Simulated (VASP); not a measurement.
The system is SiGe3.

```xyz
4
Lattice="2.7869 0.0000 0.0000 -1.3934 2.4135 0.0000 0.0000 0.0000 11.1292" Properties=species:S:1:pos:R:3 pbc="T T T"
Si    0.0000    0.0000    0.0000
Ge    0.0000    0.0000    2.6627
Ge    0.0000    0.0000    5.5646
Ge    0.0000    0.0000    8.4665
```

```yaml
Program: VASP 6.6.1
Task: relaxation of cell and atoms
Functional: PBE
Potentials_or_basis: VASP PAW PBE potentials, release 64 (Si, Ge_d)
Cutoff: 600 eV
k_mesh: 18 × 18 × 4
Occupations: gaussian, width 0.1 eV
Spin: no spin polarisation
```

At the start: pressure -0.7 GPa; volume 18.71 Å³/atom.

Problem. Where does the relaxation end?

Solution. Over 16 steps the energy falls by 28.5 meV/atom and the volume is 18.27 Å³/atom (-2.4 %); space group P6/mmm (No. 191, to 0.1 Å) before and after.

Step by step:
| step | energy change (eV) | largest force (eV/Å) | pressure (GPa) | volume (Å³) |
| --- | --- | --- | --- | --- |
| 1 | 0.0000 | 0.0150 | -0.69 | 74.86 |
| 2 | -0.0997 | 0.2105 | -0.40 | 73.91 |
| 3 | -0.1025 | 0.2456 | -0.24 | 73.71 |
| 4 | -0.1025 | 0.2408 | -0.20 | 73.73 |
| 5 | -0.1079 | 0.1833 | -0.22 | 73.46 |
| 6 | -0.1133 | 0.0126 | 0.43 | 72.64 |
| 7 | -0.1136 | 0.0339 | 0.42 | 72.80 |
| 8 | -0.1135 | 0.0236 | -0.40 | 73.48 |
| 9 | -0.1141 | 0.0075 | 0.01 | 73.11 |
| 10 | -0.1141 | 0.0033 | 0.03 | 73.14 |
| 11 | -0.1139 | 0.0100 | 0.24 | 73.31 |
| 12 | -0.1138 | 0.0166 | -0.07 | 73.39 |
| 13 | -0.1138 | 0.0134 | -0.24 | 73.36 |
| 14 | -0.1139 | 0.0108 | 0.03 | 73.33 |
| 15 | -0.1139 | 0.0102 | -0.13 | 73.32 |
| 16 | -0.1141 | 0.0007 | 0.02 | 73.09 |

Final structure:
```
CELL_PARAMETERS angstrom
2.82979 0.00000 0.00000
-1.41490 2.45067 0.00000
0.00000 0.00000 10.53875
ATOMIC_POSITIONS crystal
Si 0.00000 0.00000 0.00000
Ge 0.00000 0.00000 0.24360
Ge 0.00000 0.00000 0.50000
Ge 0.00000 0.00000 0.75640
```

Caveat: the highest band isn't always empty, so the run may have too few bands.

Time and hardware: the PBE cell relaxation behind this (4 atoms in its input) took 15 min on one MPI rank of Intel Xeon 6975P-C (Granite Rapids). The command was `mpirun -np 1 vasp_std > vasp.out`. The host was shared with other jobs.

A closer look at the VASP input:

There is a warning in the output of the VASP run above:

```
Your highest band is occupied at some k-points! Unless you are
performing a calculation for an insulator or semiconductor, without
unoccupied bands, you have included TOO FEW BANDS!! Please increase
the parameter NBANDS in file INCAR to ensure that the highest band
is unoccupied at all k-points. It is always recommended to include
a few unoccupied bands to accelerate the convergence of
molecular-dynamics runs (even for insulators or semiconductors),
since the presence of unoccupied bands improves wavefunction
prediction and helps to suppress 'band-crossings'.
```

With 27 bands the highest one wasn't always empty. A run without an empty band can't tell whether further states should be occupied, and if they should, its results are off.

So the calculation was run again with this line in the INCAR, all else as before:

```
NBANDS = 38
```

The warning no longer appears.

|  | first run | second run |
| --- | --- | --- |
| relaxed volume per atom (Å³) | 18.27 | 18.29 |
| relaxed length of the first cell vector (Å) | 2.830 | 2.830 |
| relaxed length of the third cell vector (Å) | 10.539 | 10.550 |

Here the values hardly move, which could only be known by checking.

Both runs used VASP 6.6.1, the later one in a build with local bug fixes. The second took 18 min on one core of an Intel Xeon 6975P-C, on a shared host.
